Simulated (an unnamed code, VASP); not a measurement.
# GaP in two plane-wave programs, part 2 of 2

One calculation is typed for both programs; each brings its own data sets. How far apart do they land? The cell is taken from a series of runs on this material, whose earlier steps may have relaxed, scaled, displaced or heated it; both programs get it as it stands.

VASP 6.6.1 and the unnamed code.

So far: Set-up; VASP: dielectric response, PBE.

## Step 3: unnamed code: dielectric response, PBE

Level of this step: the unnamed code beside VASP: Kohn-Sham DFT, plane waves, PBE (unnamed code).

The unnamed code runs on its default PAW (the set named soft_2) files.

The same cell, functional and mesh now go to the unnamed code, which takes its cutoff from its data sets.

Contents of input.yaml:

```yaml
crystal:
  lattice:
    - [0.0, 2.7529801828, 2.7529801828]
    - [2.7529801828, 0.0, 2.7529801828]
    - [2.7529801828, 2.7529801828, 0.0]
  atoms:
    - { symbol: Ga, position: [0.0, 0.0, 0.0] }
    - { symbol: P, position: [0.25, 0.25, 0.25] }
kpoints:
  mp_grid: { grid: [8, 8, 8] }
hamiltonian:
  xc: pbe
scf:
  occupations: { method: fixed }
output:
  eigenvalues: true
dielectric: {}
```

Launch:

```bash
$ dft run input.yaml --threads 4 --pin off --max-ram 8192MiB --backend cpu --events-out ev --progress --plain --runs-dir out
```

Numbers of over 12 decimals in the logs are rounded to 6 here.

The program printed:

```text
Engine: dft, x86_64-unknown-linux-gnu
Pseudopotentials: kind: paw
Pseudopotential: Ga, paw, valence charge 13, recommended cutoff 420 eV (normal), Ga.paw
Pseudopotential: P, paw, valence charge 5, recommended cutoff 420 eV (normal), P.paw
Functional definition: PBE
  parameter kappa = 0.804
  parameter beta = 0.066725
  exchange = pbe_x(kappa = kappa, mu = beta*pi^2/3)
  correlation = pbe_c(beta = beta)
Crystal: 2 atoms, lattice volume = 41.729 Å³
Basis set: ecut = 420 eV, 869 PW (Γ), exchange–correlation on 54×54×54 points (8 copies of the dense FFT grid, shifted against one another)
Bands: 13, of which v1, the nominal top of the filled ones, is band 9 counted from 1 (8 counted from 0)
Symmetry: 24 space group operations
k-points: 95 of 512 (irreducible under 4 space group operations, time reversal used)
Non-local potential: Ga, projectors of the file, l = 0: 2, l = 1: 2, l = 2: 3, l = 3: 1
Non-local potential: P, projectors of the file, l = 0: 2, l = 1: 2, l = 2: 2
PAW form: soft (Blöchl's): semilocal exchange-correlation on the pseudo side does not see the compensation charge
PAW one-centre angular grid: Ga, 590 points (default); XC on 64 Gauss nodes
PAW one-centre angular grid: P, 110 points (default); XC on 64 Gauss nodes
Initial density: superposition of atomic densities (neutral atoms: chi_scale 0, normalization atom), corrected by the library's trained network
Initial wavefunctions: pseudopotential atomic-orbital guess
Functional: x = pbe(κ = 0.804, μ = 0.219515), c = pbe(β = 0.066725)
SCF iter   1: F=—  HF=-4539.558283 eV  |F-HF|=—  |Δ(HF+E_count)|=         —  Δρ=1.56e-3  dr2=1.43e-3  ethr=1.77e-3  ⟨swp⟩=5.0  Hψ=6519  notcnv=0  defer=172
preconditioner: auto → none  [insulator: Δε(μ)=1.573 eV  Ē_g=15.383 eV  n_scr=14 (ndim 8)  ℏωp=24.4 eV  f_vac=0.017  ε∞_Penn≈3.5]
SCF iter   2: F=—  HF=-4539.557510 eV  |F-HF|=—  |Δ(HF+E_count)|=   7.73e-4  Δρ=1.18e-3  dr2=4.30e-4  ethr=7.94e-6  ⟨swp⟩=2.8  Hψ=3196  notcnv=0  defer=188
SCF iter   3: F=—  HF=-4539.557342 eV  |F-HF|=—  |Δ(HF+E_count)|=   1.68e-4  Δρ=3.61e-4  dr2=5.18e-5  ethr=2.39e-6  ⟨swp⟩=2.0  Hψ=2294  notcnv=0  defer=176
SCF iter   4: F=—  HF=-4539.557391 eV  |F-HF|=—  |Δ(HF+E_count)|=   4.94e-5  Δρ=1.09e-4  dr2=3.80e-6  ethr=2.88e-7  ⟨swp⟩=3.0  Hψ=2281  notcnv=0  defer=166
SCF iter   5: F=—  HF=-4539.557392 eV  |F-HF|=—  |Δ(HF+E_count)|=   9.68e-7  Δρ=2.95e-5  dr2=3.56e-7  ethr=2.11e-8  ⟨swp⟩=2.0  Hψ=2079  notcnv=0  defer=151
SCF iter   6: F=—  HF=-4539.557393 eV  |F-HF|=—  |Δ(HF+E_count)|=   9.52e-7  Δρ=9.69e-6  dr2=2.40e-8  ethr=1.98e-9  ⟨swp⟩=2.0  Hψ=2090  notcnv=0  defer=153
SCF iter   7: F=—  HF=-4539.557393 eV  |F-HF|=—  |Δ(HF+E_count)|=   3.56e-8  Δρ=2.36e-6  dr2=1.11e-9  ethr=1.33e-10  ⟨swp⟩=2.1  Hψ=2063  notcnv=0  defer=155
SCF iter   8: F=-4539.557393 eV  HF=-4539.557393 eV  |F-HF|=5.09e-11  |Δ(HF+E_count)|=  7.98e-10  Δρ=4.70e-7  dr2=4.86e-11  ethr=1.00e-12  ⟨swp⟩=5.2  Hψ=6735  notcnv=0
SCF 1 converged in 8 iterations: F = -4539.557393 eV  dr2 = 4.86e-11
  greatest PAW one-centre occupation: 0.994 electrons in one spin orbital (limit 2), on the Ga atom at site 0 (counted from 0), in its partial waves of l = 2
DFPT response loops at Γ: preconditioner auto → none (the input reference at scf.mixing.eps_inf says where Resta's filter doesn't serve); β = 0.50; Broyden in place of MSR1
── the response to a field inside a basis, on 10×10×10 k-points: an SCF that follows is theirs, and a resumed run solves both again ──
Bands: 10, of which v1, the nominal top of the filled ones, is band 9 counted from 1 (8 counted from 0)
k-points: 110
Initial density: handed on by an earlier stage of this run
Initial wavefunctions: pseudopotential atomic-orbital guess (no wavefunctions were taken with the density)
Eigensolver: Dense (110 Hₖ)
SCF iter   1: F=—  HF=-4539.558503 eV  |F-HF|=—  |Δ(HF+E_count)|=         —  Δρ=1.84e-4  dr2=1.04e-5  ethr=1.00e-1
preconditioner: auto → none  [insulator: Δε(μ)=1.637 eV  Ē_g=13.056 eV  n_scr=14 (ndim 8)  ℏωp=24.4 eV  f_vac=0.011  ε∞_Penn≈4.5]
SCF iter   2: F=—  HF=-4539.558500 eV  |F-HF|=—  |Δ(HF+E_count)|=   2.38e-6  Δρ=1.38e-4  dr2=3.45e-6  ethr=5.75e-8
SCF iter   3: F=—  HF=-4539.558501 eV  |F-HF|=—  |Δ(HF+E_count)|=   8.41e-7  Δρ=1.62e-5  dr2=9.55e-8  ethr=1.92e-8
SCF iter   4: F=-4539.558501 eV  HF=-4539.558501 eV  |F-HF|=5.55e-8  |Δ(HF+E_count)|=   1.28e-7  Δρ=9.58e-6  dr2=3.81e-8  ethr=5.31e-10
SCF 1 converged in 4 iterations: F = -4539.558501 eV  dr2 = 3.81e-8
DFPT response loops at Γ: mixed as the last ones told, above
SCF converged after 8 iterations
Free energy (F): -4539.557393 eV
Harris-Foulkes:  -4539.557393 eV  (|F-HF|=5.09e-11)
Internal energy: -4539.557393 eV  (E = F + TS)
E sigma→0 (E₀):  -4539.557393 eV
Fermi energy:    6.707816 eV
--- Per-component energies (eV) ---
  E_band       = -63.762892
  E_kinetic    = 185.376740
  E_local      = -2220.753248  (includes V_loc(G=0)·N_el)
  E_nonlocal   = 458.828613
  E_hartree    = 1025.276895
  E_xc         = -130.305170
  E_vxc        = -118.402103  (∫ρ·V_xc dr)
  E_paw        = -2558.558187  (= ΣΔE_a)
  E_vpaw       = -419.366194  (= ΣTr[D̂ρ^β])
  E_aug_tail   = -0.000086  (compensation charges beyond the density's cutoff)
  E_ewald      = -1299.422951
  E_smearing   = -0.000000  (= −TS)
  E_closure    = 0.000000  (closes the sum)
  Σ components = -4539.557393   (vs F -4539.557393, Δ=0.00e0)
--- Band table (eV; the first three rows and the last of 95) ---
  k-point 0: bands = [... 5 lower, -5.5599, 6.7078, 6.7078, 6.7078, 8.2867, 10.5998, 10.5998, 10.5998]
  k-point 1: bands = [... 5 lower, -5.3655, 5.0831, 6.4892, 6.4892, 8.9908, 10.9356, 10.9356, 11.1105]
  k-point 2: bands = [... 5 lower, -4.8151, 2.8982, 6.0738, 6.0738, 8.7591, 11.4315, 11.4315, 12.9007]
  k-point 94: bands = [... 5 lower, -2.6513, 0.2889, 3.2747, 3.4322, 11.4021, 11.4376, 12.7203, 12.8579]
--- Dielectric response (ions clamped): 3 representative field directions + reference, inside a basis on a mesh of 1000 k-points (Σ response iterations 15) ---
  ε∞ (high-frequency dielectric tensor):
       10.627087     0.000000    -0.000000
        0.000000    10.627087     0.000000
       -0.000000     0.000000    10.627087
  Born effective charges Z* (e; rows j = field, columns β = displacement):
    site 0:
         2.19698    0.00000    0.00000
         0.00000    2.19698    0.00000
         0.00000    0.00000    2.19698
    site 1:
        -2.19698   -0.00000   -0.00000
        -0.00000   -2.19698   -0.00000
        -0.00000   -0.00000   -2.19698
  Z* charge neutrality: 2.189e-4 e pre-enforcement
  solved inside a basis spanned on kpoints, on 10×10×10 k-points transformed towards the longest dipole: ε∞ is read to err by 2.9e-2, Z* by 1.4e-2 e (field_mesh: kpoints solves on kpoints); Z* is corrected for what the basis lacks
```

Wall time 7.6 s (4 threads of Intel Xeon 6975P-C (Granite Rapids), shared host); peak memory 0.6 GiB.

## Step 4: Differences

Known differences besides the potentials themselves: fixed occupations in the unnamed code, narrow Gaussian smearing in VASP; VASP's response is taken on the typed mesh, the unnamed code refines its own for the field response alone; the cutoff is 420 eV in the unnamed code and 400 eV in VASP. Total energies have different zeros and are not compared.

The two programs side by side:

| quantity | unnamed code | VASP | difference |
| --- | --- | --- | --- |
| ε∞ xx | 10.63 | 11.61 | -8.47 % |
| ε∞ yy | 10.63 | 11.61 | -8.47 % |
| ε∞ zz | 10.63 | 11.61 | -8.47 % |
| Born charge of Ga1 (mean of the diagonal) (e) | 2.20 | 2.27 | -0.08 |
| Born charge of P2 (mean of the diagonal) (e) | -2.20 | -2.27 | +0.08 |

## Step 5: Outcome

```json
{
  "difference in ε∞ xx (dielectric response, PBE)": "-8.5 %"
}
```

**Reading.** The difference in ε∞ xx is -8.5 % (dielectric response, PBE), beyond the 5 % picked in this series as the mark of a large difference. What causes the difference of the dielectric response, PBE pair stays open here. How closely two codes agree says nothing of how well the functional describes the real material.

## Going back: too coarse a k mesh for the dielectric tensor

The run discussed here is from an earlier part, so its input isn't shown above.

The dielectric tensor of VASP's dielectric run of GaP at PBE comes from a 8×8×8 mesh. It converges far more slowly with the k mesh than the energy does, because the transitions with the least energy weigh most and often lie in a small part of the zone. VASP doesn't warn of that, so only denser meshes can show it.

The rerun has a denser mesh. Changes to INCAR:

```diff
+KPAR = 4
```

KPOINTS:

```
Automatic mesh
0
Gamma
24 24 24
0 0 0
```

KPAR shares the k points among the ranks. The runs side by side:

| run | k mesh | ε∞ xx | Born charge xx of the first Ga (e) | Born charge xx of the first P (e) |
| --- | --- | --- | --- | --- |
| first run | 8×8×8 | 11.611 | 2.274 | -2.274 |
| the same again | 8×8×8 | 11.611 | 2.274 | -2.274 |
| test | 12×12×12 | 10.754 | 2.222 | -2.222 |
| test | 16×16×16 | 10.641 | 2.217 | -2.217 |
| rerun | 24×24×24 | 10.620 | 2.217 | -2.217 |

The last two rows agree within 0.022 in ε∞ and 0.001 e, so these results are converged in this setting to about that. The first run was on 1 MPI rank of Intel Xeon Platinum 8488C (Sapphire Rapids), shared host. The new runs used another build of VASP 6.6.1, on 4 MPI ranks of AMD EPYC (Zen 4) in a virtual machine, shared host.

ε∞ xx goes from 11.611 to 10.620 (-8.5 %), the Born charge xx of the first Ga goes from 2.274 to 2.217 e (-2.5 %) and the Born charge xx of the first P goes from -2.274 to -2.217 e (-2.5 %). The new values replace the first ones. The other numbers above are still those of the first settings.

Beside the unnamed code, whose run is unchanged and keeps its own mesh (differences are the unnamed code less VASP):

| quantity | unnamed code | VASP, first | VASP, rerun | difference, first | difference, rerun |
| --- | --- | --- | --- | --- | --- |
| ε∞ xx | 10.627 | 11.611 | 10.620 | -0.984 | +0.007 |
| mean Born charge of the first Ga (e) | 2.197 | 2.274 | 2.217 | -0.077 | -0.020 |
| mean Born charge of the first P (e) | -2.197 | -2.274 | -2.217 | +0.077 | +0.020 |

The rerun lies closer to the unnamed code in every row, so VASP's set-up was at least part of the first difference there.

[Lines on the potential files, build, host, timing and source positions are cut from VASP's logs without a mark.]

[Logs are printed without paths, hosts, clocks, repeated set-up lines and the standing remarks that a program may print on its own settings, such as how far it seeks lower states.]

[Hosts, paths, dates, database ids (printed as entryN), source tags and the programs' standing remarks are cut or masked in the printed files.]
